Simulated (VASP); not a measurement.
# Ir: surface energy and work function by face, part 4 of 5

Which face of Ir is cheapest, and which holds its electrons hardest?

VASP 6.6.1; PBEsol; plane waves and PAW (Ir).

So far. Step 5 (Vacuum level and density of states, 7 atoms, face …): The vacuum level lies 5.57 eV above the Fermi level at the upper face; both faces agree, as the slab has next to no dipole. Step 6 (Surface relaxation, 7 atoms, face Ir(100)): The run ended after 9 ionic steps, 0.110 eV below its first step, once the forces on the free atoms met EDIFFG = -0.03.

## 7. Vacuum level and density of states, 7 atoms, face Ir(100)

INCAR reads:

```
SYSTEM = Ir
PREC = Normal
ENCUT = 320
EDIFF = 1E-06
NELM = 120
ISMEAR = 1
SIGMA = 0.15
LREAL = .FALSE.
ALGO = Fast
GGA = PS
NBANDS = 39
LASPH = .TRUE.
LORBIT = 11
LWAVE = .FALSE.
LCHARG = .TRUE.
KPAR = 4
IDIPOL = 3
LDIPOL = .TRUE.
DIPOL = 0.5 0.5 0.5
LVHAR = .TRUE.
LVACPOTAV = .TRUE.
NEDOS = 1500
```

POSCAR reads:

```
Ir
1.0
    2.7105403918      0.0000000000      0.0000000000
    0.0000000000      2.7105403918      0.0000000000
    0.0000000000      0.0000000000     26.4998489502
Ir
7
Direct
    0.0000000000      0.0000000000      0.2860566654
    0.5000000000      0.5000000000      0.3546730986
    0.0000000000      0.0000000000      0.4276615415
    0.5000000000      0.5000000000      0.5000000000
    0.0000000000      0.0000000000      0.5723384585
    0.5000000000      0.5000000000      0.6453269014
    0.0000000000      0.0000000000      0.7139433346
```

KPOINTS reads:

```
Automatic mesh
0
Gamma
11 11 1
0 0 0
```

The projector-augmented-wave data sets are Ir (PBE family, release 64).

Launch:

```
mpirun -np 4 vasp_std
```

The program printed:

```text
[... set-up lines as in an earlier step ...]
 entering main loop
       N       E                     dE             d eps       ncg     rms          rms(c)
DAV:   1     0.492242872018E+03    0.49224E+03   -0.20875E+04  1638   0.997E+02
DAV:   2    -0.271386333219E+02   -0.51938E+03   -0.48720E+03  1723   0.395E+02
DAV:   3    -0.678469351917E+02   -0.40708E+02   -0.36864E+02  2256   0.979E+01
DAV:   4    -0.700189652337E+02   -0.21720E+01   -0.20979E+01  2071   0.234E+01
DAV:   5    -0.700979703740E+02   -0.79005E-01   -0.78608E-01  2336   0.360E+00    0.396E+01
RMM:   6    -0.704257492215E+02   -0.32778E+00   -0.98199E+00  1790   0.215E+01    0.294E+01
RMM:   7    -0.113943090810E+03   -0.43517E+02   -0.95235E+01  2879   0.400E+01    0.540E+01
RMM:   8    -0.952608705898E+02    0.18682E+02   -0.25349E+01  2238   0.176E+01    0.397E+01
RMM:   9    -0.832484945659E+02    0.12012E+02   -0.33248E+01  2457   0.271E+01    0.281E+01
RMM:  10    -0.656872553159E+02    0.17561E+02   -0.21923E+01  2214   0.178E+01    0.737E+00
RMM:  11    -0.656349710261E+02    0.52284E-01   -0.23261E+00  1918   0.777E+00    0.651E+00
RMM:  12    -0.658611646244E+02   -0.22619E+00   -0.65281E-01  2120   0.279E+00    0.611E+00
RMM:  13    -0.657440419968E+02    0.11712E+00   -0.14802E-01  2142   0.147E+00    0.389E+00
RMM:  14    -0.656892896343E+02    0.54752E-01   -0.59021E-02  2159   0.870E-01    0.201E+00
RMM:  15    -0.656578746558E+02    0.31415E-01   -0.10019E-01  2289   0.993E-01    0.125E+00
RMM:  16    -0.656635143428E+02   -0.56397E-02   -0.37274E-02  1955   0.112E+00    0.125E+00
RMM:  17    -0.656521779982E+02    0.11336E-01   -0.39188E-03  1790   0.490E-01    0.392E-01
RMM:  18    -0.656503537620E+02    0.18242E-02   -0.30248E-03  2076   0.160E-01    0.168E-01
RMM:  19    -0.656501804392E+02    0.17332E-03   -0.74170E-04  2105   0.103E-01    0.104E-01
RMM:  20    -0.656501827768E+02   -0.23376E-05   -0.24623E-04  2314   0.497E-02    0.949E-02
RMM:  21    -0.656501004548E+02    0.82322E-04   -0.14543E-04  2169   0.298E-02    0.248E-02
RMM:  22    -0.656501036127E+02   -0.31579E-05   -0.25245E-05  2023   0.162E-02    0.124E-02
RMM:  23    -0.656501199249E+02   -0.16312E-04   -0.29960E-05  1949   0.161E-02    0.329E-02
RMM:  24    -0.656501127964E+02    0.71286E-05    0.17920E-05  1155   0.965E-03    0.138E-02
RMM:  25    -0.656501160340E+02   -0.32377E-05   -0.11841E-05  1141   0.463E-03    0.233E-03
RMM:  26    -0.656501187959E+02   -0.27619E-05    0.13674E-05  1045   0.531E-03    0.719E-03
RMM:  27    -0.656501219579E+02   -0.31620E-05   -0.12950E-05   924   0.433E-03    0.200E-03
RMM:  28    -0.656501230261E+02   -0.10681E-05    0.14603E-05   892   0.280E-03    0.158E-03
RMM:  29    -0.656501266992E+02   -0.36732E-05   -0.10155E-05   706   0.195E-03    0.121E-03
RMM:  30    -0.656501263806E+02    0.31864E-06    0.11887E-05   529   0.172E-03    0.226E-03
RMM:  31    -0.656501277861E+02   -0.14055E-05   -0.84266E-06   485   0.152E-03    0.612E-04
RMM:  32    -0.656501270935E+02    0.69259E-06    0.99949E-06   440   0.125E-03
 [... a notice as in an earlier step ...]

   1 F= -.65650127E+02 E0= -.65646718E+02  d E =-.102266E-01
```

Run time: 17 s. Hardware: 4 MPI ranks of Intel Xeon 6975P-C (Granite Rapids), shared host; peak memory 0.7 GiB; 67 s of CPU time.

From OUTCAR (step 7):

```text
   NELECT =      63.0000    total number of electrons

 dipolmoment           0.000000      0.000000      0.000000 electrons x Angstroem

 E-fermi :   2.3493

 k-point     1 :       0.0000    0.0000    0.0000
  band No.  band energies     occupation
    ...
     29       1.4345      2.00000
     30       1.6222      2.00000
     31       1.8067      2.00000
     32       2.1141      2.04909
     33       2.3949      0.51043
     34       2.9447     -0.00000
     35       3.1511     -0.00000
     36       3.1765     -0.00000
     37       3.4935     -0.00000
     38       3.7351     -0.00000
    ...

  Total       -3.9127464     -3.9127464     -0.4679506      0.0000000     -0.0000000      0.0000000
  in kB      -32.1986096    -32.1986096     -3.8508394      0.0000000     -0.0000000      0.0000000
  external PRESSURE =     -22.7493529 kB  Pullay stress =       0.0000000 kB

 POSITION                                       TOTAL-FORCE (eV/Angst)
 -----------------------------------------------------------------------------------
      0.00000      0.00000      7.58046         0.000000     -0.000000      0.021779
      1.35527      1.35527      9.39878        -0.000000      0.000000     -0.016607
      0.00000      0.00000     11.33297         0.000000     -0.000000     -0.015812
      1.35527      1.35527     13.24992        -0.000000     -0.000000      0.000000
      0.00000      0.00000     15.16688        -0.000000     -0.000000      0.015812
      1.35527      1.35527     17.10107        -0.000000      0.000000      0.016607
      0.00000      0.00000     18.91939         0.000000     -0.000000     -0.021779
 -----------------------------------------------------------------------------------
    total drift:                                0.000000      0.000000      0.000000

  FREE ENERGIE OF THE ION-ELECTRON SYSTEM (eV)
  ---------------------------------------------------
  free  energy   TOTEN  =       -65.6501270935 eV

  energy  without entropy=      -65.6399005325  energy(sigma->0) =      -65.64671824

 vacuum level on the upper side and lower side of the slab         8.061         8.061

[... 7 parts as in an earlier step ...]

[... 10 further parts left out ...]
```

Numbers from this step:

- electronic cycles: 32
- free energy (TOTEN): -65.6501 eV
- energy at zero smearing: -65.6467 eV
- Fermi energy: 2.349 eV
- vacuum levels: 8.061, 8.061 eV
- work functions of the upper and lower face: 5.712, 5.712 eV

Zero at the Fermi level. Table of planar average of the electrostatic potential by height:

height (Å), planar average of the electrostatic potential (eV) and a bar from the least value:
```
      0.0        5.7 ##############################
      0.5        5.7 ##############################
      1.0        5.7 ##############################
      1.5        5.7 ##############################
      2.0        5.7 ##############################
      2.5        5.7 ##############################
      3.0        5.7 ##############################
      3.5        5.7 ##############################
      4.0        5.7 ##############################
      4.5        5.7 ##############################
      5.0        5.7 ##############################
      5.5        5.5 ##############################
      6.0        4.7 #############################
      6.5        1.8 ########################
      7.0       -7.0 ############
      7.5      -14.6 #
      8.0      -11.2 ######
      8.5       -5.7 ##############
      9.0      -12.1 #####
      9.5      -15.4 
     10.0       -8.4 ##########
     10.5       -5.0 ###############
     11.0      -12.8 ####
     11.5      -14.7 #
     12.0       -7.3 ############
     12.5       -6.1 #############
     13.0      -14.0 ##
     13.5      -14.0 ##
     14.0       -6.1 #############
     14.5       -7.3 ############
     15.0      -14.7 #
     15.5      -12.8 ####
     16.0       -5.0 ###############
     16.5       -8.4 ##########
     17.0      -15.4 
     17.5      -12.1 #####
     18.0       -5.7 ##############
     18.5      -11.3 ######
     19.0      -14.6 #
     19.5       -7.0 ############
     20.0        1.8 ########################
     20.5        4.7 #############################
     21.0        5.5 ##############################
     21.5        5.7 ##############################
     22.0        5.7 ##############################
     22.5        5.7 ##############################
     23.0        5.7 ##############################
     23.5        5.7 ##############################
     24.0        5.7 ##############################
     24.5        5.7 ##############################
     25.0        5.7 ##############################
     25.5        5.7 ##############################
     26.0        5.7 ##############################
```

Density of states in the PAW spheres, an atom over height of the layer and energy from the Fermi level.

Ten even steps from '_' (0.16 states/eV) to '@' (1.63 states/eV), each cell a mean:
```
**++++++++++**
%%++++**++++%%
%%==--==--==%%
@@====--====@@
##++++++++++##
%%==##==##==%%
@@--******--@@
##==--++--==##
@@====++====@@
%%##******##%%
##@@@@@@@@@@##
++##@@##@@##++
--++**##**++--
==++**##**++==
--++++==++++--
==**==++==**==
--**--++--**--
==%%==++==%%==
==%%**++**%%==
::**********::
__--==--==--__
__::------::__
```
Columns: height of the layer (Å) from 7.6 to 18.9 (not evenly spaced); rows upwards: energy from the Fermi level (eV) from -7.9 to 0.5.

Valence density in the ca plane at fractional y = 0.000, with atoms of Ir within 0.2 Å of it. It is the smooth field of the valence electrons, not physical close to the nuclei.

Values in e/Å³, 5 rows by 16 columns, each cell a mean:
```
1.3 0.3 0.5 1.8 0.8 0.2 0.8 1.8 0.6 0.3 1.2 1.6 0.2 0.0 0.0 0.0
0.6 0.3 0.4 0.8 0.4 0.3 0.4 0.8 0.4 0.3 0.6 0.7 0.1 0.0 0.0 0.0
0.4 0.4 0.3 0.5 0.4 0.4 0.3 0.5 0.3 0.4 0.4 0.4 0.1 0.0 0.0 0.0
0.8 0.3 0.4 1.1 0.6 0.3 0.5 1.1 0.4 0.3 0.8 1.0 0.1 0.0 0.0 0.0
1.5 0.3 0.6 2.1 1.0 0.2 0.9 2.1 0.7 0.2 1.4 1.9 0.3 0.0 0.0 0.0
```
Columns run along c (16.0 Å, from fractional 0.30 to 0.90 of the cell), rows up along a (2.7 Å). Atoms in or near the plane, at fractional coordinates: Ir at (0.43, 0.00), Ir at (0.57, 0.00), Ir at (0.71, 0.00).

The map of layer states is cut here 0.5 eV above the Fermi level, so it leaves out the states above that.

The vacuum level lies 5.71 eV above the Fermi level at the upper face; both faces agree, as the slab has next to no dipole.

The program found no field-free point at its default tolerance, but its printed level agrees with the flat part of the planar average.

On this mesh the fine structure of the density of states is sampling noise, and high empty states may be cut by the number of bands.

## 8. Relaxing the slab, 9 atoms, face Ir(110)

System of this step: Ir(110). The cell holds 9 atoms: 9 Ir. Cell: a = 3.833 Å, b = 2.711 Å, c = 25.842 Å, α = 90.0°, β = 90.0°, γ = 90.0°. It derives from Ir. 9 layers of fcc Ir, cut at this functional's lattice. Vacuum lies along c.

INCAR reads:

```
SYSTEM = Ir
PREC = Normal
ENCUT = 320
EDIFF = 1E-05
NELM = 120
ISMEAR = 1
SIGMA = 0.15
LREAL = .FALSE.
ALGO = Fast
GGA = PS
NBANDS = 50
LASPH = .TRUE.
LORBIT = 11
LWAVE = .FALSE.
LCHARG = .FALSE.
KPAR = 4
IBRION = 2
NSW = 40
ISIF = 2
EDIFFG = -0.03
POTIM = 0.4
MAXMIX = 40
```

POSCAR reads:

```
Ir
1.0
    3.8332829834      0.0000000000      0.0000000000
    0.0000000000      2.7105403918      0.0000000000
    0.0000000000      0.0000000000     25.8421615671
Ir
9
Direct
    0.0000000000      0.0000000000      0.2902234000
    0.5000000000      0.5000000000      0.3426675500
    0.0000000000      0.0000000000      0.3951117000
    0.5000000000      0.5000000000      0.4475558500
    0.0000000000      0.0000000000      0.5000000000
    0.5000000000      0.5000000000      0.5524441500
    0.0000000000      0.0000000000      0.6048883000
    0.5000000000      0.5000000000      0.6573324500
    0.0000000000      0.0000000000      0.7097766000
```

KPOINTS reads:

```
Automatic mesh
0
Gamma
8 11 1
0 0 0
```

Launch:

```
mpirun -np 4 vasp_std
```

The program printed:

```text
[banner, memory and clock lines left out]
running    4 mpi-ranks, on    1 nodes
[...]
[... a notice as in an earlier step ...]

 LDA part: xc-table for (Slater+PW92), standard interpolation
 POSCAR, INCAR and KPOINTS ok, starting setup
[...]
entering main loop
       N       E                     dE             d eps       ncg     rms          rms(c)
DAV:   1     0.626761871814E+03    0.62676E+03   -0.26650E+04  3016   0.992E+02
DAV:   2    -0.309481243728E+02   -0.65771E+03   -0.61681E+03  3120   0.394E+02
DAV:   3    -0.859500096715E+02   -0.55002E+02   -0.51079E+02  4118   0.101E+02
DAV:   4    -0.892605623297E+02   -0.33106E+01   -0.31701E+01  3978   0.244E+01
[...]
RMM:  22    -0.837732657590E+02    0.12789E-03   -0.79849E-05  2633   0.330E-02    0.840E-02
RMM:  23    -0.837732102682E+02    0.55491E-04   -0.23649E-04  3659   0.442E-02    0.224E-02
RMM:  24    -0.837732134009E+02   -0.31327E-05   -0.12835E-05  1796   0.170E-02
   1 F= -.83773213E+02 E0= -.83774638E+02  d E =-.837732E+02
[... from here on, the cycles between the ionic steps are left out ...]
   2 F= -.83960157E+02 E0= -.83959556E+02  d E =-.186943E+00
   3 F= -.83981668E+02 E0= -.83980098E+02  d E =-.208454E+00
   4 F= -.83990201E+02 E0= -.83988675E+02  d E =-.853303E-02
   5 F= -.83993112E+02 E0= -.83991601E+02  d E =-.114440E-01
   6 F= -.83993439E+02 E0= -.83991930E+02  d E =-.117713E-01
   7 F= -.83996627E+02 E0= -.83995105E+02  d E =-.318752E-02
   8 F= -.83998403E+02 E0= -.83996842E+02  d E =-.496386E-02
   9 F= -.83999703E+02 E0= -.83998153E+02  d E =-.130000E-02
 trial-energy change:   -0.001300  1 .order   -0.001352   -0.002239   -0.000465
 step:   2.3077(harm=  2.1669)  dis= 0.01337  next Energy=   -83.999781 (dE=-0.138E-02)
 reached required accuracy - stopping structural energy minimisation
```

It took 2.1 min on 4 MPI ranks; peak memory 1.1 GiB.

From OUTCAR (step 8):

```text
  Total       -3.4016584     -6.8319146     -0.5593182      0.0000000      0.0000000      0.0000000
  in kB      -20.2976462    -40.7659351     -3.3374439      0.0000000      0.0000000      0.0000000
  external PRESSURE =     -21.4670084 kB  Pullay stress =       0.0000000 kB

 POSITION                                       TOTAL-FORCE (eV/Angst)
 -----------------------------------------------------------------------------------
      3.83328      0.00000      7.62437        -0.000000      0.000000     -0.003173
      1.91664      1.35527      8.82026        -0.000000     -0.000000      0.025349
      0.00000      0.00000     10.22774         0.000000     -0.000000     -0.003467
      1.91664      1.35527     11.58179        -0.000000     -0.000000      0.006445
      0.00000      0.00000     12.92108        -0.000000     -0.000000      0.000000
      1.91664      1.35527     14.26037        -0.000000     -0.000000     -0.006445
      0.00000      0.00000     15.61442        -0.000000     -0.000000      0.003467
      1.91664      1.35527     17.02190         0.000000     -0.000000     -0.025349
      0.00000      0.00000     18.21779        -0.000000     -0.000000      0.003173
 -----------------------------------------------------------------------------------
    total drift:                                0.000000      0.000000      0.000000

  FREE ENERGIE OF THE ION-ELECTRON SYSTEM (eV)
  ---------------------------------------------------
  free  energy   TOTEN  =       -83.9997029325 eV

  energy  without entropy=      -83.9950543182  energy(sigma->0) =      -83.99815339

[... 1 part as in an earlier step ...]

[... 3 further parts left out ...]
[key lines of the parts left out:]
E-fermi :   2.1379
```

The run keeps the 8 symmetry operations of its start, so it cannot find a distortion of lower symmetry.

Step by step:

```tsv
step	energy less that of the first step (eV)	largest force (eV/Å)
1	0.0000	1.5244
2	-0.1869	0.6116
3	-0.2085	0.3046
4	-0.2170	0.1576
5	-0.2199	0.1022
6	-0.2202	0.1485
7	-0.2234	0.0995
8	-0.2252	0.1103
9	-0.2265	0.0253
```

The atoms that moved most (Å):

```tsv
atom	dx	dy	dz	length
Ir1	0.000	0.000	0.124	0.124
Ir9	0.000	0.000	-0.124	0.124
Ir8	0.000	0.000	0.035	0.035
Ir2	0.000	0.000	-0.035	0.035
Ir7	0.000	0.000	-0.017	0.017
Ir3	0.000	0.000	0.017	0.017
Ir6	0.000	0.000	-0.016	0.016
Ir4	0.000	0.000	0.016	0.016
```

The relaxed structure:

```
Ir
1.0
     3.83328    0.00000    0.00000
     0.00000    2.71054    0.00000
     0.00000    0.00000   25.84216
Ir
9
Direct
  0.00000 0.00000 0.29504
  0.50000 0.50000 0.34131
  0.00000 0.00000 0.39578
  0.50000 0.50000 0.44817
  0.00000 0.00000 0.50000
  0.50000 0.50000 0.55183
  0.00000 0.00000 0.60422
  0.50000 0.50000 0.65869
  0.00000 0.00000 0.70496
```

The run ended after 9 ionic steps, 0.226 eV below its first step, once the forces on the free atoms met EDIFFG = -0.03.

## A check: too few bands

The run discussed here is shown in an earlier part, not in this one.

The log of the work-function run of Ir at PBEsol with 25.70 Å³ of cell an atom has this warning:

```text
 -----------------------------------------------------------------------------
|                                                                             |
|           W    W    AA    RRRRR   N    N  II  N    N   GGGG   !!!           |
|           W    W   A  A   R    R  NN   N  II  NN   N  G    G  !!!           |
|           W    W  A    A  R    R  N N  N  II  N N  N  G       !!!           |
|           W WW W  AAAAAA  RRRRR   N  N N  II  N  N N  G  GGG   !            |
|           WW  WW  A    A  R   R   N   NN  II  N   NN  G    G                |
|           W    W  A    A  R    R  N    N  II  N    N   GGGG   !!!           |
|                                                                             |
|     Your highest band is occupied at some k-points! Unless you are          |
|     performing a calculation for an insulator or semiconductor, without     |
|     unoccupied bands, you have included TOO FEW BANDS!! Please increase     |
|     the parameter NBANDS in file INCAR to ensure that the highest band      |
|     is unoccupied at all k-points. It is always recommended to include      |
|     a few unoccupied bands to accelerate the convergence of                 |
|     molecular-dynamics runs (even for insulators or semiconductors),        |
|     since the presence of unoccupied bands improves wavefunction            |
|     prediction and helps to suppress 'band-crossings'.                      |
|                                                                             |
 -----------------------------------------------------------------------------
```

With 39 bands, the top one holds electrons at some k points. With no empty band above it, the run can't tell whether further states should hold some too. If they should, the Fermi level and all that follows from it are off.

The log of the same run has this warning:

```text
 -----------------------------------------------------------------------------
|                                                                             |
|           W    W    AA    RRRRR   N    N  II  N    N   GGGG   !!!           |
|           W    W   A  A   R    R  NN   N  II  NN   N  G    G  !!!           |
|           W    W  A    A  R    R  N N  N  II  N N  N  G       !!!           |
|           W WW W  AAAAAA  RRRRR   N  N N  II  N  N N  G  GGG   !            |
|           WW  WW  A    A  R   R   N   NN  II  N   NN  G    G                |
|           W    W  A    A  R    R  N    N  II  N    N   GGGG   !!!           |
|                                                                             |
|     Did not find any points to average over, which means that no vacuum     |
|     field-free region was found. Please increase the size of  your cell     |
|     in the dimension of the dipole correction to obtain accurate            |
|     workfunction values.                                                    |
|                                                                             |
 -----------------------------------------------------------------------------
```

Levels are measured from the potential in the vacuum, so it has to be flat there. Widening the vacuum shows whether it was wide enough.

The rerun has more bands and has 16 Å more vacuum, with the slab unchanged. Changes to INCAR:

```diff
-NBANDS = 39
+NBANDS = 64
```

The runs side by side:

| run | bands | cell height (Å) | work function, upper face (eV) | wall time |
| --- | --- | --- | --- | --- |
| first run | 39 | 28.3 | 5.572 | 19 s |
| the same again | 39 | 28.3 | 5.572 | 34 s |
| test | 56 | 36.3 | 5.567 | 68 s |
| rerun | 64 | 44.3 | 5.569 | 1.9 min |

The last two rows agree within 0.003 eV, so these results are converged in these settings to about that. The warning on the bands is gone from the rerun's log. The rerun's log still has the warning on the vacuum. The first run was on 4 MPI ranks of Intel Xeon 6975P-C (Granite Rapids), shared host. The new runs used another build of VASP 6.6.1, on 4 MPI ranks of AMD EPYC (Zen 3) in a virtual machine, shared host.

The work function at the upper face goes from 5.572 to 5.569 eV (0.0 %). The other numbers above are still those of the first settings.

(Part 4 of 5 ends here.)

[Lines on the potential files, build, host, timing and source positions are cut from VASP's logs without a mark.]

[Logs are printed without paths, hosts, clocks, repeated set-up lines and the standing remarks that a program may print on its own settings, such as how far it seeks lower states.]

[Hosts, paths, dates, database ids (printed as entryN), source tags and the programs' standing remarks are cut or masked in the printed files.]

[Runs that stopped without an error message from VASP are left out.]

[In band tables of VASP the shares of atoms and orbitals are scaled to a sum of 1 inside the atoms' spheres.]
